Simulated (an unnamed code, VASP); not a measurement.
# Cross-check of HfTe2 between VASP and the unnamed code, part 2 of 2

One calculation is typed for both programs; each brings its own data sets. How far apart do they land? The cell is taken from a series of runs on this material, whose earlier steps may have relaxed, scaled, displaced or heated it; both programs get it as it stands.

VASP 6.6.1 and the unnamed code.

So far: The starting structure; the unnamed code: zone-centre phonons, LDA.

### Step 3. VASP: zone-centre phonons, LDA

Level of this step: LDA; plane waves and PAW (Hf_pv, Te) (VASP).

The same cell, functional (in two slightly different forms) and mesh now go to VASP, with its own data sets.

Lines of VASP's logs that name or quote its potential files are left out.

INCAR reads:

```
SYSTEM = HfTe2
PREC = Accurate
ENCUT = 500
EDIFF = 1E-08
NELM = 120
ISMEAR = 0
SIGMA = 0.01
LREAL = .FALSE.
ALGO = Normal
GGA = CA
NBANDS = 17
LASPH = .TRUE.
LORBIT = 11
LWAVE = .FALSE.
LCHARG = .FALSE.
ISIF = 2
LDIPOL = .TRUE.
IDIPOL = 3
DIPOL = 0.5 0.5 0.323
LVHAR = .TRUE.
IBRION = 8
GGA_COMPAT = .FALSE.
EFERMI = MIDGAP
NELMDL = -8
KPAR = 2
```

POSCAR reads:

```
HfTe2
1.0
    3.8779593089      0.0000000000      0.0000000000
   -1.9389796545      3.3584112764      0.0000000000
    0.0000000000      0.0000000000     31.0000000000
Hf Te
1 2
Direct
    0.3333333333      0.6666666667      0.3225806452
    0.6666666667      0.3333333333      0.3809372497
    0.6666666667      0.3333333333      0.2642240407
```

KPOINTS reads:

```
Automatic mesh
0
Gamma
12 12 1
0 0 0
```

PAW data sets: Hf_pv and Te (LDA family, release 64).

Launch:

```sh
> mpirun -np 2 vasp_std
```

Numbers of over 12 decimals in the logs are rounded to 6 here.

The program printed:

```text
[banner, memory and clock lines left out]
running    2 mpi-ranks, on    1 nodes
 distrk:  each k-point on    1 cores,    2 groups
 distr:  one band on    1 cores,    1 groups

 POSCAR found type information on POSCAR HfTe
 POSCAR found :  2 types and       3 ions
 LDA part: xc-table for (Slater(with rela. corr.)+CA(PZ))
 , standard interpolation
 POSCAR, INCAR and KPOINTS ok, starting setup
 FFT: planning ... GRIDC
 FFT: planning ... GRID_SOFT
 FFT: planning ... GRID
 WAVECAR not read
 entering main loop
       N       E                     dE             d eps       ncg     rms          rms(c)
DAV:   1     0.953161435338E+02    0.95316E+02   -0.83918E+03   798   0.852E+02
DAV:   2    -0.111415203783E+02   -0.10646E+03   -0.10444E+03   892   0.150E+02
DAV:   3    -0.208903094980E+02   -0.97488E+01   -0.97052E+01   962   0.444E+01
DAV:   4    -0.211356391396E+02   -0.24533E+00   -0.24507E+00  1049   0.786E+00
DAV:   5    -0.211384130173E+02   -0.27739E-02   -0.27732E-02  1018   0.893E-01
DAV:   6    -0.211384815460E+02   -0.68529E-04   -0.68526E-04  1067   0.945E-02
DAV:   7    -0.211384828445E+02   -0.12986E-05   -0.12985E-05  1039   0.149E-02
DAV:   8    -0.211384828786E+02   -0.34055E-07   -0.34007E-07  1051   0.184E-03    0.418E+01
DAV:   9    -0.202206669250E+02    0.91782E+00   -0.32920E+00   704   0.754E+00    0.304E+01
DAV:  10    -0.202041798088E+02    0.16487E-01   -0.17681E+00   795   0.641E+00    0.119E+01
DAV:  11    -0.201003716802E+02    0.10381E+00   -0.42877E-01   775   0.292E+00    0.823E-01
DAV:  12    -0.200993231736E+02    0.10485E-02   -0.36360E-02   828   0.904E-01    0.999E-01
DAV:  13    -0.200994173051E+02   -0.94131E-04   -0.59212E-03   759   0.379E-01    0.371E-01
DAV:  14    -0.200993696199E+02    0.47685E-04   -0.88914E-04   763   0.152E-01    0.245E-01
[...]
DAV:  26    -0.201001126677E+02   -0.16269E-05   -0.35997E-08   714   0.627E-04    0.993E-04
DAV:  27    -0.201001130883E+02   -0.42066E-06   -0.19359E-09   664   0.227E-04    0.306E-04
DAV:  28    -0.201001139495E+02   -0.86116E-06   -0.90211E-09   586   0.233E-04    0.367E-04
DAV:  29    -0.201001143123E+02   -0.36277E-06   -0.36645E-09   664   0.168E-04    0.384E-04
DAV:  30    -0.201001144574E+02   -0.14514E-06   -0.54477E-11   666   0.760E-05    0.195E-04
DAV:  31    -0.201001145075E+02   -0.50125E-07    0.47989E-10   585   0.482E-05    0.662E-05
DAV:  32    -0.201001145375E+02   -0.29943E-07    0.54422E-10   604   0.374E-05    0.151E-05
DAV:  33    -0.201001145439E+02   -0.63792E-08    0.72584E-10   475   0.172E-05
   1 F= -.20100115E+02 E0= -.20100115E+02  d E =-.530941-114
 Linear response reoptimize wavefunctions to high precision
DAV:   1    -0.201001145465E+02   -0.26457E-08    0.74747E-10   589   0.985E-06
DAV:   2    -0.201001145464E+02    0.66393E-10    0.75286E-10   361   0.342E-06
 Linear response DOF=           4
 Linear response progress:
  Degree of freedom:   1/  4
       N       E                     dE             d eps       ncg     rms          rms(c)
RMM:   1    -0.211917399137E+00   -0.21192E+00    0.47678E+00  2708   0.128E+01
RMM:   2    -0.220680412283E+00   -0.87630E-02   -0.38979E-02  3829   0.122E+00    0.581E-01
RMM:   3    -0.220449811386E+00    0.23060E-03   -0.23099E-03  5282   0.220E-01    0.272E-01
RMM:   4    -0.220187639800E+00    0.26217E-03   -0.21936E-04  5465   0.652E-02    0.171E-01
RMM:   5    -0.219981396700E+00    0.20624E-03   -0.35556E-05  5500   0.310E-02    0.232E-02
RMM:   6    -0.219956816692E+00    0.24580E-04    0.86337E-07  5761   0.953E-03    0.451E-03
RMM:   7    -0.219956670336E+00    0.14636E-06    0.20091E-06  5714   0.314E-03    0.336E-03
RMM:   8    -0.219955699879E+00    0.97046E-06    0.47381E-06  5896   0.119E-03    0.166E-03
RMM:   9    -0.219954772469E+00    0.92741E-06    0.13577E-06  6043   0.539E-04    0.137E-04
RMM:  10    -0.219954598489E+00    0.17398E-06    0.37153E-07  5881   0.244E-04    0.115E-04
RMM:  11    -0.219954498773E+00    0.99715E-07    0.77041E-08  6121   0.127E-04    0.961E-05
RMM:  12    -0.219954398590E+00    0.10018E-06    0.19197E-07  6122   0.725E-05    0.319E-05
RMM:  13    -0.219954376526E+00    0.22064E-07    0.17475E-08  6061   0.433E-05    0.773E-06
RMM:  14    -0.219954328144E+00    0.48382E-07   -0.18199E-08  6031   0.304E-05    0.448E-05
RMM:  15    -0.219954364320E+00   -0.36176E-07   -0.71293E-08  5561   0.197E-05    0.544E-06
RMM:  16    -0.219954362386E+00    0.19344E-08   -0.22442E-08  4269   0.109E-05    0.671E-06
 first order change of Fermi-energy  -0.11589E+01
 force on displaced ion       1 direction 1 :  -6.537  -0.001   0.000
 Linear response progress:
  Degree of freedom:   2/  4
       N       E                     dE             d eps       ncg     rms          rms(c)
RMM:   1    -0.263559054491E+00   -0.26356E+00    0.51159E+00   802   0.127E+01
RMM:   2    -0.274658593575E+00   -0.11100E-01   -0.66649E-02  1068   0.141E+00    0.761E-01
RMM:   3    -0.257701144731E+00    0.16957E-01   -0.42916E-02  1135   0.661E-01    0.483E-01
RMM:   4    -0.253078256278E+00    0.46229E-02   -0.26757E-03  1143   0.215E-01    0.225E-01
RMM:   5    -0.253105067353E+00   -0.26811E-04   -0.57139E-04  1388   0.751E-02    0.228E-01
RMM:   6    -0.252907457909E+00    0.19761E-03   -0.20401E-04  1205   0.580E-02    0.586E-02
RMM:   7    -0.252902997427E+00    0.44605E-05   -0.77498E-05  1346   0.307E-02    0.392E-02
RMM:   8    -0.252880567707E+00    0.22430E-04    0.19988E-05  1375   0.946E-03    0.490E-02
RMM:   9    -0.253035640165E+00   -0.15507E-03   -0.26205E-05  1185   0.135E-02    0.530E-02
RMM:  10    -0.253049817354E+00   -0.14177E-04   -0.23841E-07  1401   0.397E-03    0.386E-02
RMM:  11    -0.253055797203E+00   -0.59798E-05   -0.24081E-06  1327   0.186E-03    0.296E-02
RMM:  12    -0.253082684305E+00   -0.26887E-04   -0.35852E-06  1254   0.340E-03    0.288E-03
RMM:  13    -0.253091497588E+00   -0.88133E-05   -0.65894E-07  1327   0.183E-03    0.178E-02
RMM:  14    -0.253096827699E+00   -0.53301E-05   -0.84119E-07  1366   0.991E-04    0.867E-03
[...]
RMM:  18    -0.253101448038E+00    0.38675E-06   -0.16657E-07  1343   0.277E-04    0.653E-04
RMM:  19    -0.253100019606E+00    0.14284E-05   -0.21564E-07  1348   0.227E-04    0.309E-04
RMM:  20    -0.253098904433E+00    0.11152E-05    0.97613E-08  1371   0.125E-04    0.157E-04
RMM:  21    -0.253098343538E+00    0.56089E-06   -0.56810E-08  1331   0.718E-05    0.345E-05
RMM:  22    -0.253098093366E+00    0.25017E-06    0.57525E-10  1382   0.375E-05    0.405E-05
RMM:  23    -0.253098021044E+00    0.72322E-07    0.22242E-08  1338   0.153E-05    0.223E-05
RMM:  24    -0.253097985368E+00    0.35676E-07    0.15001E-08  1262   0.119E-05    0.921E-06
RMM:  25    -0.253097994066E+00   -0.86975E-08   -0.15158E-09  1312   0.614E-06    0.210E-06
 first order change of Fermi-energy  -0.35710E-01
 force on displaced ion       1 direction 3 :   0.000  -0.000 -13.658
 Linear response progress:
  Degree of freedom:   3/  4
       N       E                     dE             d eps       ncg     rms          rms(c)
RMM:   1    -0.436698079870E-01   -0.43670E-01    0.43156E-02  6167   0.102E+00
RMM:   2    -0.445205422164E-01   -0.85073E-03   -0.20820E-03  4634   0.240E-01    0.262E-01
RMM:   3    -0.446091018158E-01   -0.88560E-04   -0.26278E-04  4368   0.862E-02    0.161E-01
RMM:   4    -0.448178193481E-01   -0.20872E-03   -0.10125E-04  4225   0.519E-02    0.818E-03
RMM:   5    -0.448044085921E-01    0.13411E-04   -0.52534E-06  4684   0.133E-02    0.481E-03
RMM:   6    -0.447926007041E-01    0.11808E-04   -0.78400E-07  4593   0.482E-03    0.287E-03
RMM:   7    -0.447904745330E-01    0.21262E-05   -0.64346E-08  4861   0.140E-03    0.133E-03
RMM:   8    -0.447900579415E-01    0.41659E-06    0.17236E-09  5057   0.427E-04    0.449E-04
RMM:   9    -0.447902590667E-01   -0.20113E-06    0.59129E-09  4852   0.143E-04    0.151E-04
RMM:  10    -0.447903430750E-01   -0.84008E-07    0.16992E-09  4853   0.553E-05    0.339E-05
RMM:  11    -0.447903355927E-01    0.74823E-08    0.15231E-09  4944   0.165E-05    0.227E-05
 first order change of Fermi-energy   0.57939E+00
 force on displaced ion       2 direction 1 :  -2.294   0.001   0.002
 Linear response progress:
  Degree of freedom:   4/  4
       N       E                     dE             d eps       ncg     rms          rms(c)
RMM:   1    -0.102049959702E+00   -0.10205E+00    0.17511E-03  1648   0.154E+00
RMM:   2    -0.771689665419E-01    0.24881E-01   -0.12606E-02  1267   0.511E-01    0.501E-01
RMM:   3    -0.744363815108E-01    0.27326E-02   -0.10969E-02  1198   0.329E-01    0.252E-01
[... 4 lines left out ...]
RMM:   8    -0.735726225651E-01   -0.23053E-04   -0.76551E-07  1128   0.287E-03    0.232E-03
RMM:   9    -0.736029055085E-01   -0.30283E-04   -0.87679E-07  1145   0.270E-03    0.133E-03
RMM:  10    -0.736297136392E-01   -0.26808E-04   -0.55923E-07  1097   0.185E-03    0.542E-04
RMM:  11    -0.736464855911E-01   -0.16772E-04   -0.63975E-07  1217   0.165E-03    0.438E-04
RMM:  12    -0.736567350751E-01   -0.10249E-04   -0.16611E-07  1131   0.905E-04    0.200E-04
RMM:  13    -0.736570363867E-01   -0.30131E-06   -0.24519E-07  1227   0.855E-04    0.184E-04
RMM:  14    -0.736575439946E-01   -0.50761E-06   -0.13520E-08  1222   0.235E-04    0.137E-04
RMM:  15    -0.736562047770E-01    0.13392E-05   -0.39322E-08  1206   0.317E-04    0.358E-05
RMM:  16    -0.736558951792E-01    0.30960E-06   -0.17983E-09  1225   0.743E-05    0.293E-05
RMM:  17    -0.736547856361E-01    0.11095E-05   -0.81741E-09  1191   0.122E-04    0.247E-05
RMM:  18    -0.736546306921E-01    0.15494E-06   -0.19200E-08  1164   0.292E-05    0.124E-05
RMM:  19    -0.736544791828E-01    0.15151E-06   -0.23141E-08  1133   0.227E-05    0.291E-06
RMM:  20    -0.736544838458E-01   -0.46630E-08   -0.12628E-08  1091   0.718E-06    0.303E-06
 first order change of Fermi-energy   0.95936E+00
 force on displaced ion       2 direction 3 :   0.000  -0.000  -8.388
 Linear response finished
```

From OUTCAR (step 3):

```text
ion  position               nearest neighbor table
   1  0.333  0.667  0.323-   2 2.88   3 2.88   2 2.88   3 2.88   2 2.88   3 2.88
   2  0.667  0.333  0.381-   1 2.88   1 2.88   1 2.88   3 3.62
   3  0.667  0.333  0.264-   1 2.88   1 2.88   1 2.88   2 3.62

  LATTYP: Found a hexagonal cell.
 ALAT       =     3.8779593089
 C/A-ratio  =     7.9938951213

 Subroutine GETGRP returns: Found 12 space group operations
 (whereof  6 operations were pure point group operations)

The static configuration has the point symmetry C_3v.
 The point group associated with its full space group is D_3h.

 Found     19 irreducible k-points:

   k-points           NKPTS =     19   k-points in BZ     NKDIM =     19   number of bands    NBANDS=     17

   dimension x,y,z NGX =    28 NGY =   28 NGZ =  240
   dimension x,y,z NGXF=    56 NGYF=   56 NGZF=  480

   ENCUT  =  500.0 eV  36.75 Ry    6.06 a.u.   7.07  7.07 56.52*2*pi/ulx,y,z

   NELECT =      22.0000    total number of electrons

 k-points in reciprocal lattice and weights: Automatic mesh
   0.00000000  0.00000000  0.00000000       0.007
   0.08333333 -0.00000000  0.00000000       0.042
   0.16666667 -0.00000000  0.00000000       0.042
   0.25000000 -0.00000000  0.00000000       0.042
   0.33333333 -0.00000000  0.00000000       0.042
   0.41666667  0.00000000  0.00000000       0.042
   0.50000000 -0.00000000  0.00000000       0.021
   0.08333333  0.08333333  0.00000000       0.042
   0.16666667  0.08333333  0.00000000       0.083
[...]
0.33333333  0.25000000  0.00000000       0.083
   0.33333333  0.33333333  0.00000000       0.014

 dipolmoment           0.000000      0.000000     -0.000000 electrons x Angstroem

 average (electrostatic) potential at core
       1 -46.2563       2 -97.4742       3 -97.4742

  Total       -1.3343754     -1.3343754      0.0669899      0.0000000      0.0000000      0.0000000
  in kB       -5.2952907     -5.2952907      0.2658403      0.0000000      0.0000000      0.0000000
  external PRESSURE =      -3.4415804 kB  Pullay stress =       0.0000000 kB

  energy-cutoff  :      500.00
  volume of cell :      403.74
      direct lattice vectors                 reciprocal lattice vectors
     3.877959309  0.000000000  0.000000000     0.257867585  0.148879919  0.000000000
    -1.938979654  3.358411276  0.000000000     0.000000000  0.297759839  0.000000000
     0.000000000  0.000000000 31.000000000     0.000000000  0.000000000  0.032258065

 POSITION                                       TOTAL-FORCE (eV/Angst)
 -----------------------------------------------------------------------------------
     -0.00000      2.23894     10.00000         0.000000      0.000000      0.000000
      1.93898      1.11947     11.80905        -0.000000      0.000000      0.020224
      1.93898      1.11947      8.19095        -0.000000      0.000000     -0.020224
 -----------------------------------------------------------------------------------
    total drift:                                0.000000     -0.000000     -0.000017

 Eigenvectors and eigenvalues of the dynamical matrix
 ----------------------------------------------------

   1 f  =    5.305576 THz    33.335919 2PiTHz  176.974973 cm-1    21.942090 meV
             X         Y         Z           dx          dy          dz
     -0.000000  2.238941 10.000000     0.000000    0.000000   -0.816423
      1.938980  1.119470 11.809055    -0.000000   -0.000000    0.408322
      1.938980  1.119470  8.190945    -0.000000   -0.000000    0.408322

   2 f  =    4.782328 THz    30.048254 2PiTHz  159.521294 cm-1    19.778111 meV
             X         Y         Z           dx          dy          dz
     -0.000000  2.238941 10.000000     0.000000   -0.000000   -0.000000
      1.938980  1.119470 11.809055    -0.000000    0.000000    0.707107
      1.938980  1.119470  8.190945    -0.000000    0.000000   -0.707107

   3 f  =    3.898996 THz    24.498116 2PiTHz  130.056517 cm-1    16.124946 meV
             X         Y         Z           dx          dy          dz
     -0.000000  2.238941 10.000000     0.292734   -0.709282    0.000000
      1.938980  1.119470 11.809055    -0.172991    0.419150    0.000000
      1.938980  1.119470  8.190945    -0.172991    0.419150    0.000000

   4 f  =    3.898996 THz    24.498116 2PiTHz  130.056517 cm-1    16.124946 meV
             X         Y         Z           dx          dy          dz
     -0.000000  2.238941 10.000000    -0.709282   -0.292734   -0.000000
      1.938980  1.119470 11.809055     0.419150    0.172991    0.000000
      1.938980  1.119470  8.190945     0.419150    0.172991   -0.000000

   5 f  =    1.592652 THz    10.006927 2PiTHz   53.125148 cm-1     6.586676 meV
             X         Y         Z           dx          dy          dz
     -0.000000  2.238941 10.000000     0.000000   -0.000000    0.000000
      1.938980  1.119470 11.809055     0.269765   -0.653626    0.000000
      1.938980  1.119470  8.190945    -0.269765    0.653626    0.000000

   6 f  =    1.592652 THz    10.006927 2PiTHz   53.125148 cm-1     6.586676 meV
             X         Y         Z           dx          dy          dz
     -0.000000  2.238941 10.000000    -0.000000   -0.000000    0.000000
      1.938980  1.119470 11.809055     0.653626    0.269765   -0.000000
      1.938980  1.119470  8.190945    -0.653626   -0.269765    0.000000

   7 f/i=    0.001329 THz     0.008352 2PiTHz    0.044337 cm-1     0.005497 meV
             X         Y         Z           dx          dy          dz
     -0.000000  2.238941 10.000000    -0.606597   -0.208006    0.000000
      1.938980  1.119470 11.809055    -0.513238   -0.175993    0.000000
      1.938980  1.119470  8.190945    -0.513238   -0.175993    0.000000

   8 f/i=    0.001329 THz     0.008352 2PiTHz    0.044337 cm-1     0.005497 meV
             X         Y         Z           dx          dy          dz
     -0.000000  2.238941 10.000000    -0.208006    0.606597    0.000000
      1.938980  1.119470 11.809055    -0.175993    0.513238    0.000000
      1.938980  1.119470  8.190945    -0.175993    0.513238    0.000000

   9 f/i=    0.430076 THz     2.702246 2PiTHz   14.345782 cm-1     1.778650 meV
             X         Y         Z           dx          dy          dz
     -0.000000  2.238941 10.000000     0.000000   -0.000000    0.577455
      1.938980  1.119470 11.809055     0.000000   -0.000000    0.577298
      1.938980  1.119470  8.190945     0.000000   -0.000000    0.577298

 ELASTIC MODULI CONTR FROM IONIC RELAXATION (kBar)
 Direction    XX          YY          ZZ          XY          YZ          ZX
 --------------------------------------------------------------------------------
 XX         -41.0356    -13.1123    -91.6992      0.0000     -0.0000      0.0000
 YY         -13.1123    -41.0356    -91.6992      0.0000     -0.0000     -0.0000
 ZZ         -91.6992    -91.6992   -310.5847      0.0000      0.0000      0.0000
 XY           0.0000      0.0000      0.0000    -13.9616      0.0000      0.0000
 YZ          -0.0000      0.0000      0.0000      0.0000    -29.2528      0.0000
 ZX           0.0000      0.0000      0.0000      0.0000      0.0000    -22.5426
 --------------------------------------------------------------------------------

 vacuum level on the upper side and lower side of the slab         2.352         2.352
```

The gap is read on the k-mesh alone, so it is an upper bound where the band edges lie off the mesh. Energies printed during the response cycles are not total energies of the cell. Harder data sets than Hf_pv exist (the GW ones), and pressures, volumes and forces can shift noticeably with them.

### Step 4. Comparison

Known differences besides the potentials themselves: the two LDA forms differ slightly; fixed occupations in the unnamed code, narrow Gaussian smearing in VASP; the unnamed code cuts the interaction across the vacuum, VASP repeats the sheet with a dipole correction (LDIPOL); the data sets hold 58 valence electrons in the unnamed code (on its PAW soft_1 files) and 22 in VASP; the cutoff is 420 eV in the unnamed code and 500 eV in VASP; VASP's log shows a relativistic correction to its local exchange, the unnamed code's none. Total energies have different zeros and are not compared.

Compared:

| quantity | unnamed code | VASP | difference |
| --- | --- | --- | --- |
| optical mode 1 to 2 (cm⁻¹) | 53.9 | 53.1 | +1.50 % |
| optical mode 3 to 4 (cm⁻¹) | 129.9 | 130.1 | -0.13 % |
| optical mode 5 (cm⁻¹) | 158.8 | 159.5 | -0.48 % |
| optical mode 6 (cm⁻¹) | 175.5 | 177.0 | -0.83 % |

Modes are paired by rising frequency, not by their patterns, so a pair may set unlike modes beside each other; they are those without the splitting of longitudinal modes. Where the cell holds vacuum, a pressure given here is an average over it and none of the material.

### Step 5. Outcome

```yaml
r_m_s_difference_of_the_optical_zone_centre_modes_each_program_s_sorted_by_frequency_zone_centre_phonons_lda: 0.83 cm⁻¹
difference_in_optical_mode_1_to_2_zone_centre_phonons_lda: +1.5 %
```

In words: The r.m.s. difference of the optical zone-centre modes, each program's sorted by frequency is 0.83 cm⁻¹ (zone-centre phonons, LDA). The data sets hold unlike numbers of valence electrons (58 in the unnamed code and 22 in VASP), so part of the differences may come from the potentials. Among the rows given in per cent, the largest difference of the zone-centre phonons, LDA pair is in optical mode 1 to 2, +1.5 %. What causes the difference of the zone-centre phonons, LDA pair stays open here. How closely two codes agree says nothing of how well the functional describes the real material.

### Going back: the dipole correction in a response run

The input of VASP's phonon run in step 3 combines linear response (IBRION = 8) with the dipole correction (LDIPOL). VASP doesn't warn of that, but in this version the combination can spoil the modes that move atoms along the normal. The modes show it: a free slab can be moved in any direction at no cost, so three of them must be zero, yet only two lie within 10 cm⁻¹ of zero.

The rerun leaves the dipole correction out. Changes to INCAR:

```diff
-LDIPOL = .TRUE.
-IDIPOL = 3
-DIPOL = 0.5 0.5 0.323
-LVHAR = .TRUE.
-KPAR = 2
+KPAR = 8
```

KPAR shares the k points among the ranks. The runs side by side:

| run | LDIPOL |
| --- | --- |
| first run | on |
| rerun | off |
| finite displacements | on |

The modes in cm⁻¹, with imaginary ones negative and each column sorted, so that a row need not be the same vibration throughout:

| no. | first run | rerun | finite displacements | unnamed code, unchanged |
| --- | --- | --- | --- | --- |
| 1 | -14.3 | 0.0 | 0.0 | 0.0 |
| 2 | 0.0 | 0.0 | 0.0 | 0.0 |
| 3 | 0.0 | 0.0 | 0.0 | 0.0 |
| 4 | 53.1 | 53.1 | 53.2 | 53.9 |
| 5 | 53.1 | 53.1 | 53.2 | 53.9 |
| 6 | 130.1 | 130.1 | 130.1 | 129.9 |
| 7 | 130.1 | 130.1 | 130.1 | 129.9 |
| 8 | 159.5 | 159.5 | 159.5 | 158.8 |
| 9 | 177.0 | 174.8 | 175.1 | 175.5 |

Finite displacements (IBRION = 6) are an independent check, and do work with the dipole correction. Row by row, the rerun and that check differ by at most 0.4 cm⁻¹. The first run was on 2 MPI ranks of Intel Xeon Platinum 8375C at 2.90GHz (Ice Lake), shared host. The new runs used another build of VASP 6.6.1, on 8 MPI ranks of AMD EPYC (Zen 3) in a virtual machine, shared host.

Row by row, the first run and the rerun differ most at no. 1 (-14.3 against 0.0 cm⁻¹). Row by row, the rerun and the unnamed code differ by at most 0.8 cm⁻¹. The new values replace the first ones. The other numbers above are still those of the first settings.

[Lines on the potential files, build, host, timing and source positions are cut from VASP's logs without a mark.]

[Logs are printed without paths, hosts, clocks, repeated set-up lines and the standing remarks that a program may print on its own settings, such as how far it seeks lower states.]

[Hosts, paths, dates, database ids (printed as entryN), source tags and the programs' standing remarks are cut or masked in the printed files.]

[VASP runs that did not converge can be left out without a line of their own.]
